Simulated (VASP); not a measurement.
The system is MgSnO2.

```
CELL_PARAMETERS angstrom
3.94026 -3.84828 -0.05868
3.90279 3.80965 0.12218
-3.34141 0.12265 4.38157
ATOMIC_POSITIONS crystal
Mg 0.53042 0.46502 0.24718
Mg 0.45712 0.54692 0.75464
Sn 0.87490 0.13636 0.73515
Sn 0.14074 0.86808 0.28097
O 0.20964 0.49809 0.88896
O 0.47231 0.78567 0.58240
O 0.51104 0.20101 0.40166
O 0.74858 0.42378 0.04010
```

The cell was built by a generator and needn't be a form met in nature.

| Item | Value |
| --- | --- |
| Program | VASP 6.6.1 |
| Task | relaxation of cell and atoms |
| Functional | PBE |
| Potentials or basis | VASP PAW PBE potentials, release 64 (Mg, Sn_d, O) |
| Cutoff | 520 eV |
| k mesh | 4 × 4 × 4 |
| Occupations | gaussian, width 0.05 eV |
| Spin | no spin polarisation |

At the start: pressure 0.0 GPa; volume 16.54 Å³/atom.

Where does the relaxation end?

Over 22 steps the energy falls by 74.4 meV/atom and the volume is 16.57 Å³/atom (+0.2 %); space group C2/c (No. 15, to 0.05 Å).

Step by step:
| step | energy change (eV) | largest force (eV/Å) | pressure (GPa) | volume (Å³) |
| --- | --- | --- | --- | --- |
| 1 | 0.0000 | 1.7752 | 0.03 | 132.32 |
| 2 | -0.3489 | 0.8344 | -0.87 | 132.31 |
| 3 | -0.3671 | 1.0824 | -0.81 | 132.29 |
| 4 | -0.5001 | 0.5004 | 0.63 | 130.62 |
| 5 | -0.5065 | 0.5497 | 1.05 | 130.18 |
| 6 | -0.5562 | 0.4448 | -0.50 | 132.00 |
| 7 | -0.5569 | 0.4899 | -0.66 | 132.22 |
| 8 | -0.5801 | 0.1947 | 0.19 | 131.53 |
| 9 | -0.5808 | 0.2157 | 0.44 | 131.40 |
| 10 | -0.5883 | 0.1430 | -0.09 | 132.18 |
| 11 | -0.5885 | 0.1601 | -0.23 | 132.30 |
| 12 | -0.5919 | 0.0721 | 0.02 | 132.11 |
| 13 | -0.5922 | 0.0745 | 0.01 | 132.06 |
| 14 | -0.5922 | 0.0786 | 0.09 | 132.04 |
| 15 | -0.5934 | 0.0560 | -0.08 | 132.22 |
| 16 | -0.5934 | 0.0586 | -0.10 | 132.24 |
| 17 | -0.5942 | 0.0497 | 0.10 | 132.07 |
| 18 | -0.5942 | 0.0505 | 0.18 | 132.02 |
| 19 | -0.5947 | 0.0354 | 0.03 | 132.27 |
| 20 | -0.5948 | 0.0364 | 0.00 | 132.30 |
| 21 | -0.5948 | 0.0395 | 0.04 | 132.35 |
| 22 | -0.5951 | 0.0276 | -0.06 | 132.52 |

Final structure:
```yaml
crystal:
  lattice:
    - [3.88143, -3.81954, -0.00030]
    - [3.88440, 3.82281, 0.01683]
    - [-3.33468, 0.01054, 4.45878]
  atoms:
    - { symbol: Mg, position: [0.53532, 0.44655, 0.24044] }
    - { symbol: Mg, position: [0.44962, 0.53378, 0.74138] }
    - { symbol: Sn, position: [0.85705, 0.12800, 0.74298] }
    - { symbol: Sn, position: [0.13193, 0.85603, 0.24227] }
    - { symbol: O, position: [0.21455, 0.52246, 0.92519] }
    - { symbol: O, position: [0.46581, 0.76726, 0.55709] }
    - { symbol: O, position: [0.52124, 0.21232, 0.42527] }
    - { symbol: O, position: [0.76922, 0.45854, 0.05643] }
```

Time and hardware: the PBE cell relaxation behind this (8 atoms in its input) took 7 min of wall time on one MPI rank of Intel Xeon 6975P-C (Granite Rapids). Command: `mpirun -np 1 vasp_std > vasp.out`. The host was shared with other jobs.

Checking the settings:

There is a warning in the output of the VASP run above:

```
You have a (more or less) 'small supercell' and for smaller cells
it is recommended to use the reciprocal-space projection scheme!
The real-space optimization is not efficient for small cells and it
is also less accurate ...
Therefore, set LREAL=.FALSE. in the INCAR file.
```

LREAL = Auto evaluates the projectors on a real-space grid. That approximation is meant to save time in large cells, and LREAL = .FALSE. avoids its error.

So the calculation was run again with this line in the INCAR, all else as before:

```
LREAL = .FALSE.
```

The warning no longer appears.

|  | first run | second run |
| --- | --- | --- |
| relaxed volume per atom (Å³) | 16.57 | 16.57 |

Here the values hardly move, which could only be known by checking.

Both runs used VASP 6.6.1, the later one in a build with local bug fixes. The second took 8.0 min on one core of an Intel Xeon 6975P-C, on a shared host.
